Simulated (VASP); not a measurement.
Computed results, one entry a study.

```
! title: The (0 0 1) face of ZrSiTe in VASP
! method: PBE; plane waves and PAW (Te, Zr_sv, Si) (and 1 further level or step)
! program: VASP 6.6.1
! settings of one run: PAW datasets (Te, Zr_sv, Si), PAW release PBE 64, 4×4×1 k-mesh, ENCUT 300 eV, ISMEAR 0, SIGMA 0.05 eV
! notes: Values taken over the cell’s volume include its vacuum. Spin-orbit coupling is left out, which matters for the heavy elements here. The cell in the plane was kept as given and was not relaxed here.
! work function of the clean slab: 5.08 eV
! polarisability per area of the slab or monolayer: 1.50 Å
CELL_PARAMETERS angstrom
3.69740 0.00000 0.00000
0.00000 3.69740 0.00000
0.00000 0.00000 31.35566
ATOMIC_POSITIONS crystal
Te 0.50000 0.00000 0.23919
Te 0.00000 0.50000 0.45758
Te 0.50000 0.00000 0.54215
Te 0.00000 0.50000 0.76331
Zr 0.00000 0.50000 0.28052
Zr 0.50000 0.00000 0.41625
Zr 0.00000 0.50000 0.58338
Zr 0.50000 0.00000 0.71879
Si 0.00000 0.00000 0.34838
Si 0.50000 0.50000 0.34838
Si 0.00000 0.00000 0.65142
Si 0.50000 0.50000 0.65142
```

Measured cost of this study's runs, whether or not they are used above (VASP, PBE, ZrSiTe, 12 atoms, k-mesh 4×4×1, cutoff 300 eV), all on 2 MPI ranks of Intel Xeon Platinum 8375C at 2.90GHz (Ice Lake), shared host:

| run | runs | wall time |
| --- | --- | --- |
| relaxation of atoms | 1 | 99 s |
| SCF and DOS | 1 | 55 s |
| SCF or partial density | 4 | 2.8 to 63 s each |

[Lines on the potential files, build, host, timing and source positions are cut from VASP's logs without a mark.]

[Logs are printed without paths, hosts, clocks, repeated set-up lines and the standing remarks that a program may print on its own settings, such as how far it seeks lower states.]

[Hosts, paths, dates, database ids (printed as entryN), source tags and the programs' standing remarks are cut or masked in the printed files.]

[Runs that stopped without an error message from VASP are left out.]

[In band tables of VASP the shares of atoms and orbitals are scaled to a sum of 1 inside the atoms' spheres.]
